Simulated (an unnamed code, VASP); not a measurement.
# GeCl2 in two plane-wave programs

Aim: how closely do two programs agree when they are given the same cell, functional and k mesh? The cell is taken from a series of runs on this material, whose earlier steps may have relaxed, scaled, displaced or heated it; both programs get it as it stands.

Method: plane waves, with VASP 6.6.1 beside it; LDA, in the unnamed code.

## 1. The structure

The cell holds 3 atoms: 1 Ge and 2 Cl. Cell: a = 3.790 Å, b = 3.790 Å, c = 29.200 Å, α = 90.0°, β = 90.0°, γ = 120.0°. Vacuum lies along c.

## 2. The unnamed code: zone-centre phonons, LDA

The unnamed code runs on its default PAW (the set named soft_2) files.

Second derivatives magnify differences that forces hide, and they need a tight electronic threshold.

input.yaml

```yaml
crystal:
  lattice:
    - [3.790459879, 0.0, 0.0]
    - [-1.8952299395, 3.2826345472, 0.0]
    - [0.0, 0.0, 29.2]
  atoms:
    - { symbol: Ge, position: [0.0, 0.0, 0.3424657534] }
    - { symbol: Cl, position: [0.3333333333, 0.6666666667, 0.3927215436] }
    - { symbol: Cl, position: [0.6666666667, 0.3333333333, 0.2922099632] }
  periodic: [true, true, false]
kpoints:
  mp_grid: { grid: [9, 9, 1] }
hamiltonian:
  xc: lda
scf:
  occupations: { method: fixed }
output:
  eigenvalues: true
phonons:
  method: dfpt
  dielectric: true
  raman: true
```

Started as:

```bash
$ dft run input.yaml --threads 8 --pin off --max-ram 14336MiB --backend cpu --events-out ev --progress --plain --runs-dir out
```

Numbers of over 12 decimals in the logs are rounded to 6 here.

What it wrote:

```text
Warning: phonons.dielectric: true without phonons.rigid_motions: the static dielectric tensor ε⁰ will be withheld (ε∞, Z* and the rows of modes are given); for a crystal or a slab, whose only rigid motions are the translations, set phonons.rigid_motions: translations
Warning: crystal.symmetry: narrowed to the stabiliser of the run's FFT grids — unitary ops 12 → 6. A phonons.method: dfpt run fills in the rows of the dynamical matrix that it does not solve by its symmetry operations, which is exact only for operations that map its FFT grids onto themselves: filled in by any other, the frequencies could depend on the order in which like atoms are typed, or, by more than the grids' own error, on where the crystal sits among the grids' points. Excluded: 6 operations. The run can therefore solve more perturbations, solve them on more k-points, or both, and cost more. [rest of the remark cut]
Engine: dft, aarch64-unknown-linux-gnu
Pseudopotentials: kind: paw
Pseudopotential: Ge, paw, valence charge 14, recommended cutoff 420 eV (normal), Ge.paw
Pseudopotential: Cl, paw, valence charge 7, recommended cutoff 420 eV (normal), Cl.paw
Functional definition: SPW92
  exchange = slater_x
  correlation = pw_c
Crystal: 3 atoms, lattice volume = 363.327 Å³
Basis set: ecut = 420 eV, 7081 PW (Γ), exchange–correlation on 54×54×400 points (8 copies of the dense FFT grid, shifted against one another)
Bands: 18, of which v1, the nominal top of the filled ones, is band 14 counted from 1 (13 counted from 0)
Symmetry: 12 space group operations
k-points: 25 of 81 (irreducible under 2 space group operations, time reversal used)
Non-local potential: Ge, projectors of the file, l = 0: 2, l = 1: 2, l = 2: 3, l = 3: 1
Non-local potential: Cl, projectors of the file, l = 0: 2, l = 1: 2, l = 2: 2
PAW form: soft (Blöchl's): semilocal exchange-correlation on the pseudo side does not see the compensation charge
PAW frozen core: Ge, regenerated for the run's functional, and the local potential with it (the file was generated under x = pbe(κ = 0.804, μ = 0.219515), c = pbe(β = 0.066725))
PAW frozen core: Cl, regenerated for the run's functional, and the local potential with it (the file was generated under x = pbe(κ = 0.804, μ = 0.219515), c = pbe(β = 0.066725))
PAW one-centre angular grid: Ge, 590 points (default); XC on 64 Gauss nodes
PAW one-centre angular grid: Cl, 110 points (default); XC on 64 Gauss nodes
Initial density: superposition of atomic densities (neutral atoms: chi_scale 0, normalization atom), corrected by the library's trained network
Initial wavefunctions: pseudopotential atomic-orbital guess
Functional: x = slater, c = lda
SCF iter   1: F=—  HF=-6305.967692 eV  |F-HF|=—  |Δ(HF+E_count)|=         —  Δρ=2.81e-3  dr2=4.38e-2  ethr=1.77e-3  ⟨swp⟩=6.1  Hψ=2633  notcnv=0  defer=37
preconditioner: auto → none  [insulator: Δε(μ)=2.404 eV  Ē_g=10.558 eV  n_scr=16 (ndim 8)  ℏωp=8.3 eV  f_vac=0.776  ε∞_Penn≈1.6]
SCF iter   2: F=—  HF=-6305.958604 eV  |F-HF|=—  |Δ(HF+E_count)|=   9.09e-3  Δρ=1.56e-3  dr2=1.35e-2  ethr=1.56e-4  ⟨swp⟩=4.5  Hψ=1095  notcnv=0  defer=49
SCF iter   3: F=—  HF=-6305.955156 eV  |F-HF|=—  |Δ(HF+E_count)|=   3.45e-3  Δρ=7.41e-4  dr2=1.05e-3  ethr=4.82e-5  ⟨swp⟩=3.1  Hψ=737  notcnv=0  defer=49
SCF iter   4: F=—  HF=-6305.955166 eV  |F-HF|=—  |Δ(HF+E_count)|=   1.07e-5  Δρ=1.52e-4  dr2=8.43e-5  ethr=3.74e-6  ⟨swp⟩=2.2  Hψ=872  notcnv=0  defer=49
SCF iter   5: F=—  HF=-6305.955147 eV  |F-HF|=—  |Δ(HF+E_count)|=   1.95e-5  Δρ=4.55e-5  dr2=4.22e-6  ethr=3.01e-7  ⟨swp⟩=3.1  Hψ=931  notcnv=0  defer=49
SCF iter   6: F=—  HF=-6305.955154 eV  |F-HF|=—  |Δ(HF+E_count)|=   7.24e-6  Δρ=1.11e-5  dr2=2.57e-7  ethr=1.51e-8  ⟨swp⟩=2.2  Hψ=834  notcnv=0  defer=46
SCF iter   7: F=—  HF=-6305.955131 eV  |F-HF|=—  |Δ(HF+E_count)|=   2.33e-5  Δρ=9.08e-6  dr2=2.20e-7  ethr=9.18e-10  ⟨swp⟩=3.0  Hψ=975  notcnv=0  defer=43
SCF iter   8: F=—  HF=-6305.955131 eV  |F-HF|=—  |Δ(HF+E_count)|=   2.54e-7  Δρ=2.59e-6  dr2=1.52e-8  ethr=7.87e-10  ⟨swp⟩=2.1  Hψ=819  notcnv=0  defer=42
SCF iter   9: F=—  HF=-6305.955131 eV  |F-HF|=—  |Δ(HF+E_count)|=   2.15e-8  Δρ=2.50e-7  dr2=1.92e-10  ethr=5.42e-11  ⟨swp⟩=2.4  Hψ=820  notcnv=0  defer=42
SCF iter  10: F=-6305.955131 eV  HF=-6305.955131 eV  |F-HF|=5.28e-11  |Δ(HF+E_count)|=  4.55e-11  Δρ=1.77e-8  dr2=1.70e-12  ethr=1.00e-12  ⟨swp⟩=21.5  Hψ=4381  notcnv=0
SCF 1 converged in 10 iterations: F = -6305.955131 eV  dr2 = 1.70e-12
  greatest PAW one-centre occupation: 0.999 electrons in one spin orbital (limit 2), on the Ge atom at site 0 (counted from 0), in its partial waves of l = 2
NSCF: frozen V_eff on 2 k-points
DFPT response loops at Γ: preconditioner auto → none (the input reference at scf.mixing.eps_inf says where Resta's filter doesn't serve); β = 0.50; Broyden in place of MSR1
── the response to a field inside a basis, on 16×16×2 k-points: an SCF that follows is theirs, and a resumed run solves both again ──
Bands: 15, of which v1, the nominal top of the filled ones, is band 14 counted from 1 (13 counted from 0)
k-points: 136 of 512 (irreducible under 2 space group operations, time reversal used)
Initial density: handed on by an earlier stage of this run
Initial wavefunctions: pseudopotential atomic-orbital guess (no wavefunctions were taken with the density)
Eigensolver: Dense (136 Hₖ)
SCF iter   1: F=—  HF=-6305.951355 eV  |F-HF|=—  |Δ(HF+E_count)|=         —  Δρ=5.01e-5  dr2=2.13e-6  ethr=1.00e-1
preconditioner: auto → none  [insulator: Δε(μ)=2.525 eV  Ē_g=9.285 eV  n_scr=16 (ndim 8)  ℏωp=8.3 eV  f_vac=0.778  ε∞_Penn≈1.8]
SCF iter   2: F=—  HF=-6305.951354 eV  |F-HF|=—  |Δ(HF+E_count)|=   1.45e-6  Δρ=3.13e-5  dr2=1.22e-6  ethr=7.62e-9
SCF iter   3: F=—  HF=-6305.951354 eV  |F-HF|=—  |Δ(HF+E_count)|=   1.43e-7  Δρ=7.59e-6  dr2=2.37e-7  ethr=4.35e-9
SCF iter   4: F=—  HF=-6305.951354 eV  |F-HF|=—  |Δ(HF+E_count)|=   8.02e-8  Δρ=2.83e-6  dr2=7.67e-8  ethr=8.47e-10
SCF iter   5: F=—  HF=-6305.951354 eV  |F-HF|=—  |Δ(HF+E_count)|=   1.98e-8  Δρ=6.45e-7  dr2=7.55e-10  ethr=2.74e-10
SCF iter   6: F=-6305.951354 eV  HF=-6305.951354 eV  |F-HF|=2.00e-11  |Δ(HF+E_count)|=  1.34e-10  Δρ=1.23e-7  dr2=5.36e-11  ethr=2.69e-12
SCF 1 converged in 6 iterations: F = -6305.951354 eV  dr2 = 5.36e-11
DFPT response loops at Γ: mixed as the last ones told, above
DFPT response loops at Γ: mixed as the last ones told, above
DFPT response loops at Γ: mixed as the last ones told, above
SCF converged after 10 iterations
Free energy (F): -6305.955131 eV
Harris-Foulkes:  -6305.955131 eV  (|F-HF|=5.28e-11)
Internal energy: -6305.955131 eV  (E = F + TS)
E sigma→0 (E₀):  -6305.955131 eV
Fermi energy:    -6.959250 eV
--- Per-component energies (eV) ---
  E_band       = -533.566999
  E_kinetic    = 430.304491
  E_local      = -37046.407127  (includes V_loc(G=0)·N_el)
  E_nonlocal   = 474.909857
  E_hartree    = 18105.658237
  E_xc         = -285.897354
  E_vxc        = -306.229458  (∫ρ·V_xc dr)
  E_paw        = -3183.071154  (= ΣΔE_a)
  E_vpaw       = -297.461806  (= ΣTr[D̂ρ^β])
  E_aug_tail   = 0.000493  (compensation charges beyond the density's cutoff)
  E_ewald      = 15196.258116
  E_core_change = 2.289310  (= ΣΔE_core)
  E_smearing   = -0.000000  (= −TS)
  E_closure    = -0.000000  (closes the sum)
  Σ components = -6305.955131   (vs F -6305.955131, Δ=0.00e0)
--- Band table (eV; the first three rows and the last of 25) ---
  k-point 0: bands = [... 10 lower, -8.9517, -8.8567, -8.8567, -7.5642, -4.4760, -2.9220, -2.9220, -0.4797]
  k-point 1: bands = [... 10 lower, -9.1037, -8.9975, -8.7539, -7.2303, -4.0599, -3.0496, -2.7791, -0.2671]
  k-point 2: bands = [... 10 lower, -9.5699, -8.9619, -8.7583, -7.0466, -3.6495, -2.6561, -2.4757, 0.0304]
  k-point 24: bands = [... 10 lower, -9.8554, -9.2608, -8.8262, -6.9964, -2.7148, -2.5393, -2.0518, 0.8246]
--- Phonons (Γ-DFPT): 6 representative perturbations + reference, on 25 of 81 k-points (Σ response iterations 31) ---
  ASR residual: 3.806e-5 → 0.000e0 eV/Å²; symmetrization residual: 1.020e-5 eV/Å²
  The last average, over the group as it would stand without the narrowing to the FFT grids, took up to 1.477e-6 eV/Å² of the zone centre's force constants
  ASR residual per site (eV/Å²): 3.20e-5 3.81e-5 3.57e-5
  Γ frequencies (cm⁻¹): 0.00 0.00 0.00 72.07 72.07 164.74 164.74 201.65 268.19
  ε∞ (high-frequency dielectric tensor):
        1.917907     0.000000     0.000000
        0.000000     1.917907     0.000000
        0.000000    -0.000000     1.146812
  α∞ (the layer's polarisability for a field applied outside it; Å, Gaussian; ε∞ is over the cell's 29.200 Å):
        2.132907     0.000000     0.000000
        0.000000     2.132907     0.000000
        0.000000    -0.000000     0.341142
  ε⁰ (static dielectric tensor): not given — the deck does not say what the cell's rigid motions are, and on a molecule in a box or a wire the rigid rotations would enter the sum over the modes at Γ. For a crystal or a slab, whose only rigid motions are the translations, set phonons.rigid_motions: translations.
  Born effective charges Z* (e; rows j = field, columns β = displacement):
    site 0:
         4.22834    0.00000    0.00000
        -0.00000    4.22834   -0.00000
         0.00000    0.00000    0.43564
    site 1:
        -2.11417   -0.00000   -0.00000
         0.00000   -2.11417    0.00000
        -0.00000    0.00000   -0.21782
    site 2:
        -2.11417   -0.00000   -0.00000
        -0.00000   -2.11417    0.00000
        -0.00000    0.00000   -0.21782
  Z* charge neutrality: 4.333e-5 e pre-enforcement
  k-mesh period / interband length: 34.1 Å / 1.70 Å = 20.11 at k = (0.0000, 0.0000, 0.0000), direct gap 3.088 eV — 14 or more, which is no proof of convergence; an axis of the mesh has one division: compare the results on two meshes, or along an axis of vacuum in a longer cell
  Raman tensors (in the event stream and the table raman_tensors.tsv): an entry may err by 6.5e-3 Å², one of the second-order susceptibility by 2.7e-20 pm/V (basis, points and sum rule); their sum over the sites missed zero by 4.441e-16 Å² ahead of its enforcement
  optical modes at Γ without the LO–TO term, one row a degenerate level:
      ω (cm⁻¹)  modes    IR ((D/Å)²/amu)  static Raman (Å⁴/amu)  depolarisation
         72.07      2            22.9939                 0.0000               —
        164.74      2             0.0000                18.0382           0.750
        201.65      1             0.0000                 0.5283           0.518
        268.19      1             0.1220                 0.0000               —
```

Elapsed: 4.7 min, on 8 threads of Arm Neoverse V2, shared host.

[end of part 1 of 3]

[Lines on the potential files, build, host, timing and source positions are cut from VASP's logs without a mark.]

[Logs are printed without paths, hosts, clocks, repeated set-up lines and the standing remarks that a program may print on its own settings, such as how far it seeks lower states.]

[Hosts, paths, dates, database ids (printed as entryN), source tags and the programs' standing remarks are cut or masked in the printed files.]

[VASP runs that did not converge can be left out without a line of their own.]
